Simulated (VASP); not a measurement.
SiGe3:

```xyz
4
Lattice="2.8213 0.0000 0.0000 -1.4106 2.4433 0.0000 0.0000 0.0000 10.5973" Properties=species:S:1:pos:R:3 pbc="T T T"
Si    0.0000    0.0000    5.2987
Ge    0.0000    0.0000    7.9480
Ge    0.0000    0.0000    0.0000
Ge    0.0000    0.0000    2.6493
```

```yaml
Program: VASP 6.6.1
Task: relaxation of cell and atoms
Functional: PBE
Potentials_or_basis: VASP PAW PBE potentials, release 64 (Si, Ge_d)
Cutoff: 600 eV
k_mesh: 6 × 6 × 2
Occupations: gaussian, width 0.1 eV
Spin: no spin polarisation
```

At the start: pressure 1.8 GPa; volume 18.26 Å³/atom.

**Question.** How do energy, volume and symmetry change on relaxing?

**Answer.** Over 10 steps the energy falls by 57.8 meV/atom and the volume is 18.77 Å³/atom (+2.8 %); space group P6/mmm (No. 191, to 0.1 Å) before and after.

Step by step:
| step | energy change (eV) | largest force (eV/Å) | pressure (GPa) | volume (Å³) |
| --- | --- | --- | --- | --- |
| 1 | 0.0000 | 0.6126 | 1.84 | 73.05 |
| 2 | -0.1632 | 0.3637 | 0.27 | 75.04 |
| 3 | -0.1890 | 0.3551 | 0.39 | 74.48 |
| 4 | -0.2009 | 0.3098 | -0.05 | 75.00 |
| 5 | -0.2143 | 0.1372 | -1.54 | 76.57 |
| 6 | -0.2200 | 0.0920 | -1.41 | 76.35 |
| 7 | -0.2277 | 0.0379 | -0.68 | 75.77 |
| 8 | -0.2280 | 0.0664 | -0.61 | 75.66 |
| 9 | -0.2305 | 0.0335 | -0.41 | 75.38 |
| 10 | -0.2312 | 0.0002 | -0.11 | 75.07 |

Final structure:
```
Si Ge
1.0
     2.77884    0.00000    0.00000
    -1.38942    2.40655    0.00000
     0.00000    0.00000   11.22622
Si Ge
1 3
Direct
  0.00000 0.00000 0.50000
  0.00000 0.00000 0.73849
  0.00000 0.00000 0.00000
  0.00000 0.00000 0.26151
```

Caveat: the k points lie up to 0.44 Å⁻¹ apart in the final cell; the highest band isn't always empty, so the run may have too few bands.

Cost: the PBE cell relaxation behind this (4 atoms in its input) took 3 min of wall time on one MPI rank of Intel Xeon Platinum 8259CL (Skylake/Cascade Lake). Launch command: `mpirun -np 1 vasp_std > vasp.out`. The host was shared with other jobs.

A closer look at the VASP input:

There is a warning in the output of the VASP run above:

```
Your highest band is occupied at some k-points! Unless you are
performing a calculation for an insulator or semiconductor, without
unoccupied bands, you have included TOO FEW BANDS!! Please increase
the parameter NBANDS in file INCAR to ensure that the highest band
is unoccupied at all k-points. It is always recommended to include
a few unoccupied bands to accelerate the convergence of
molecular-dynamics runs (even for insulators or semiconductors),
since the presence of unoccupied bands improves wavefunction
prediction and helps to suppress 'band-crossings'.
```

With 27 bands the highest one wasn't always empty. A run without an empty band can't tell whether further states should be occupied, and if they should, its results are off.

The run was repeated with this line in the INCAR, and nothing else changed:

```
NBANDS = 38
```

The warning no longer appears.

|  | first run | second run |
| --- | --- | --- |
| energy per atom, σ → 0 (eV) | -4.4405 | -4.4495 |
| relaxed volume per atom (Å³) | 18.77 | 18.77 |
| relaxed length of the first cell vector (Å) | 2.779 | 2.790 |
| relaxed length of the third cell vector (Å) | 11.226 | 11.139 |

With the change the energy per atom falls by 0.0090 eV. As far as this setting goes, the second run's values are the better ones. But the second run ends far from its input cell, whose plane waves it kept, so it should be relaxed again from there. The other settings and the input cell are as before, and weren't tested.

Both runs used VASP 6.6.1, the later one in a build with local bug fixes that don't change this comparison. The second took 185 s on one core of an Intel Xeon 6975P-C, on a shared host.
